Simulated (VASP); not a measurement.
# HfTiS3 (Pm-3m) in VASP: further runs, part 2 of 2

VASP 6.6.1. Earlier steps stand in the parts before.

## 3. Relaxation of cell and atoms, PBE, collinear spin

This run uses another cell than the first one, of 18.43 Å³/atom.

Contents of INCAR:

```
PREC = Accurate
ENCUT = 600
EDIFF = 1E-7
ISMEAR = 0
SIGMA = 0.1
LREAL = F
LASPH = T
NELM = 150
ALGO = Normal
ISIF = 3
LWAVE = F
LCHARG = F
ISPIN = 2
MAGMOM = 0.21 0 0 0 0
LORBIT = 11
LMAXMIX = 4
GGA = PE
IBRION = 2
NSW = 90
EDIFFG = -0.04
```

Contents of KPOINTS:

```
Automatic mesh
0
Gamma
  4 4 4
```

Contents of POSCAR:

```
HfTiS3
1.0
    4.5170274896      0.0000000000      0.0000000000
    0.0000000000      4.5170274896      0.0000000000
    0.0000000000      0.0000000000      4.5170274896
Hf Ti S
1 1 3
Direct
    0.0000000000      0.0000000000      0.0000000000
    0.5000000000      0.5000000000      0.5000000000
    0.0000000000      0.5000000000      0.5000000000
    0.5000000000      0.0000000000      0.5000000000
    0.5000000000      0.5000000000      0.0000000000
```

Potentials or basis: VASP PAW PBE potentials, release 64 (Hf_pv, Ti_sv, S).

Started as:

```console
$ cat potpaw_PBE.64/Hf_pv/POTCAR potpaw_PBE.64/Ti_sv/POTCAR potpaw_PBE.64/S/POTCAR > POTCAR
$ mpirun -np 1 vasp_std > vasp.out
```

OUTCAR:

```text
PREC = Accurate
   ENCUT = 600
   EDIFF = 1E-7
   ISMEAR = 0
   LREAL = F
   LASPH = T
   NELM = 150
   ISIF = 3
   ISPIN = 2
   LORBIT = 11
   GGA = PE
   IBRION = 2
   NSW = 90
   EDIFFG = -0.04

 ion  position               nearest neighbor table
   1  0.000  0.000  0.000-   3 3.19   4 3.19   5 3.19   3 3.19   4 3.19   3 3.19   5 3.19   3 3.19
                             4 3.19   5 3.19   4 3.19   5 3.19
   2  0.500  0.500  0.500-   3 2.26   4 2.26   5 2.26   5 2.26   4 2.26   3 2.26
   3  0.000  0.500  0.500-   2 2.26   2 2.26   1 3.19   1 3.19   1 3.19   1 3.19
   4  0.500  0.000  0.500-   2 2.26   2 2.26   1 3.19   1 3.19   1 3.19   1 3.19
   5  0.500  0.500  0.000-   2 2.26   2 2.26   1 3.19   1 3.19   1 3.19   1 3.19

  LATTYP: Found a simple cubic cell.
 ALAT       =     4.5170274896

  Lattice vectors:

 A1 = (   4.5170274896,   0.0000000000,   0.0000000000)
 A2 = (   0.0000000000,   4.5170274896,   0.0000000000)
 A3 = (   0.0000000000,   0.0000000000,   4.5170274896)

[... 325 lines left out ...]
      2     -27.3688      1.00000
      3     -27.3688      1.00000
      4     -27.3688      1.00000
      5     -26.5450      1.00000
      6     -26.5450      1.00000
[... 259 lines left out ...]
     23       7.1638      0.00000
     24       7.4707      0.00000
 Fermi energy:         6.6649403704

 spin component 2

 k-point     1 :       0.0000    0.0000    0.0000
  band No.  band energies     occupation
      1     -51.0447      1.00000
      2     -27.3691      1.00000
      3     -27.3691      1.00000
      4     -27.3691      1.00000
      5     -26.5455      1.00000
      6     -26.5455      1.00000
[... 291 lines left out ...]
  FREE ENERGIE OF THE ION-ELECTRON SYSTEM (eV)
  ---------------------------------------------------
  free  energy   TOTEN  =       -32.3241785333 eV

  energy  without entropy=      -32.2969802348  energy(sigma->0) =      -32.31057938

 reached required accuracy - stopping structural energy minimisation

 total charge

# of ion       s       p       d       tot
------------------------------------------
    1        0.268   6.064   1.225   7.556
    2        2.203   6.236   2.002  10.441
    3        1.353   2.391   0.000   3.745
    4        1.353   2.391   0.000   3.745
    5        1.353   2.391   0.000   3.745
--------------------------------------------------
tot          6.531  19.474   3.227  29.231

 magnetization (x)

# of ion       s       p       d       tot
------------------------------------------
    1       -0.000  -0.000  -0.001  -0.001
    2       -0.000  -0.000  -0.000  -0.000
    3       -0.000   0.000   0.000   0.000
    4       -0.000   0.000   0.000   0.000
    5       -0.000   0.000   0.000   0.000
--------------------------------------------------
tot         -0.000   0.000  -0.001  -0.001
```

Run time: 4.2 min. Hardware: 1 thread of AMD EPYC 9R45 (Zen 5), shared host; peak memory 0.25 GiB.

Results:

| Item | Value |
| --- | --- |
| Free energy | -32.3242 eV |
| Relaxed volume | 19.51 Å³/atom |
| Relaxed cell | a = 4.603 Å, b = 4.603 Å, c = 4.603 Å, α = 90.00°, β = 90.00°, γ = 90.00° |
| Space group after relaxing (to 0.1 Å) | Pm-3m (No. 221) |
| Energy gained by relaxing | 17.6 meV/atom |
| Ionic steps | 4 |
| Pressure after relaxing | -0.2 GPa |
| Net moment | 0.00 μB per cell |
| Valence electrons inside the program's atomic spheres | Hf 7.56; Ti 10.44; S 3.75 |

The path:
```csv
step,energy change (eV),largest force (eV/Å),pressure (GPa),volume (Å³)
1,0.0000,0.0000,5.73,92.16
2,0.0145,0.0000,-3.19,101.23
3,-0.0807,0.0000,1.64,95.77
4,-0.0881,0.0000,-0.20,97.53
```

Final structure:
```
CELL_PARAMETERS angstrom
4.60311 0.00000 0.00000
0.00000 4.60311 0.00000
0.00000 0.00000 4.60311
ATOMIC_POSITIONS crystal
Hf 0.00000 0.00000 0.00000
Ti 0.50000 0.50000 0.50000
S 0.00000 0.50000 0.50000
S 0.50000 0.00000 0.50000
S 0.50000 0.50000 0.00000
```

Caveat: the highest band isn't always empty, so the run may have too few bands; spin-orbit coupling is left out, which moves the levels of the heavy elements.

## 4. Single point, PBE, collinear spin

Contents of INCAR:

```
SYSTEM = HfTiS3
PREC     = Accurate       ! precision mode
ENCUT    = 520            ! plane-wave cutoff, eV
EDIFF    = 1E-6           ! SCF threshold, eV
ISMEAR   = 0              ! smearing method
SIGMA    = 0.1            ! smearing width, eV
LREAL    = .FALSE.        ! projectors in reciprocal space
LASPH    = .TRUE.         ! aspherical terms in the spheres
NELM     = 150            ! most SCF steps
ALGO     = Normal         ! electronic algorithm
ISIF     = 2              ! what is computed and relaxed
LWAVE    = .FALSE.        ! write WAVECAR
LCHARG   = .FALSE.        ! write CHGCAR
ISPIN    = 2              ! spin polarisation
MAGMOM   = 0.24 0 0 0 0   ! initial moments
LORBIT   = 11             ! projections on sites
LMAXMIX  = 4              ! l up to which the mixer works
GGA      = PE             ! functional
NBANDS   = 32             ! bands
```

Contents of KPOINTS:

```
Automatic mesh
0
G
  8 8 8
  0 0 0
```

Changes to POSCAR since step 3:

```diff
@@ -2,5 +2,5 @@
 1.0
-    4.5170274896      0.0000000000      0.0000000000
-    0.0000000000      4.5170274896      0.0000000000
-    0.0000000000      0.0000000000      4.5170274896
+    4.6032671773      0.0000000000      0.0000000000
+    0.0000000000      4.6032671773      0.0000000000
+    0.0000000000      0.0000000000      4.6032671773
 Hf Ti S
```

Started as:

```console
$ cat potpaw_PBE.64/Hf_pv/POTCAR potpaw_PBE.64/Ti_sv/POTCAR potpaw_PBE.64/S/POTCAR > POTCAR
$ mpirun -np 1 vasp_std > vasp.out
```

Run time: 1.9 min. Hardware: 1 thread of AMD EPYC 9R45 (Zen 5), shared host; peak memory 0.32 GiB.

Results (log left out):

* Free energy: -32.3453 eV
* Pressure: -0.2 GPa
* Band gap on the k mesh: zero (filled and empty bands overlap)
* Net moment: 0.00 μB per cell
* Valence electrons inside the program's atomic spheres: Hf 7.54; Ti 10.44; S 3.75

Levels at points of the mesh, in eV from the Fermi level:
Spin up:
| k point | band 18 | band 19 | band 20 | band 21 | band 22 | band 23 |
| --- | --- | --- | --- | --- | --- | --- |
| (0.00, 0.00, 0.00) | -1.28 | -1.28 | -1.16 | -1.16 | -1.16 | -0.98 |
| (0.50, 0.00, 0.00) | -1.87 | -1.87 | -0.62 | 0.04 | 0.45 | 1.19 |
| (0.50, 0.50, 0.00) | -3.57 | -1.24 | 0.08 | 0.57 | 0.90 | 0.95 |
| (0.50, 0.50, 0.50) | -0.74 | -0.74 | -0.74 | 0.41 | 0.41 | 0.41 |
Spin down:
```tsv
k point	band 17	band 18	band 19	band 20	band 21	band 22	band 23	band 24
(0.00, 0.00, 0.00)	-1.28	-1.28	-1.28	-1.16	-1.16	-1.16	-0.98	-0.68
(0.50, 0.00, 0.00)	-3.88	-1.87	-1.87	-0.62	0.04	0.45	1.19	1.52
(0.50, 0.50, 0.00)	-3.59	-3.57	-1.24	0.08	0.57	0.90	0.95	0.95
(0.50, 0.50, 0.50)	-1.33	-0.74	-0.74	-0.74	0.42	0.42	0.42	0.72
```

Caveat: spin-orbit coupling is left out, which moves the levels of the heavy elements.

## 5. The runs side by side

```tsv
task	cell	k mesh	cutoff (eV)	gap on the mesh (eV)	pressure (GPa)	moment (μB)
single point	a = 4.601 Å, 5 atoms	4 × 4 × 4	520	none	-0.2	0.00
relaxation of cell and atoms	relaxed from a = 4.517 Å, 5 atoms	4 × 4 × 4	600	-	-0.2	0.00
single point	a = 4.603 Å, 5 atoms	8 × 8 × 8	520	none	-0.2	0.00
```

Alike in all rows: level PBE; potentials or basis VASP PAW PBE potentials, release 64 (Hf_pv, Ti_sv, S); spin collinear; smearing gaussian 0.1 eV.

Caveats: spin-orbit coupling is left out, which moves the levels of the heavy elements; the highest band isn't always empty, so the run may have too few bands (at least some runs).

Total energies depend on the potentials used, so only differences within one code and one set of settings carry meaning.

A closer look at the VASP input:

The output of one of the VASP runs behind these results (HfTiS3, PBE, 4×4×4 mesh) holds a warning:

```
Your highest band is occupied at some k-points! Unless you are
performing a calculation for an insulator or semiconductor, without
unoccupied bands, you have included TOO FEW BANDS!! Please increase
the parameter NBANDS in file INCAR to ensure that the highest band
is unoccupied at all k-points. It is always recommended to include
a few unoccupied bands to accelerate the convergence of
molecular-dynamics runs (even for insulators or semiconductors),
since the presence of unoccupied bands improves wavefunction
prediction and helps to suppress 'band-crossings'.
```

With 24 bands the highest one wasn't always empty. A run without an empty band can't tell whether further states should be occupied, and if they should, its results are off.

So the calculation was run again with this line in the INCAR, all else as before:

```
NBANDS = 34
```

The warning no longer appears.

|  | first run | second run |
| --- | --- | --- |
| energy per atom, σ → 0 (eV) | -6.4621 | -6.4660 |
| relaxed volume per atom (Å³) | 19.51 | 19.45 |
| relaxed length of the first cell vector (Å) | 4.603 | 4.599 |

With the change the energy per atom falls by 0.0039 eV. As far as this setting goes, the second run's values are the better ones. The other settings and the input cell are as before, and weren't tested.

Both runs used VASP 6.6.1, the later one in a build with local bug fixes that don't change this comparison. The second took 148 s on one core of an Intel Xeon 6975P-C, on a shared host.
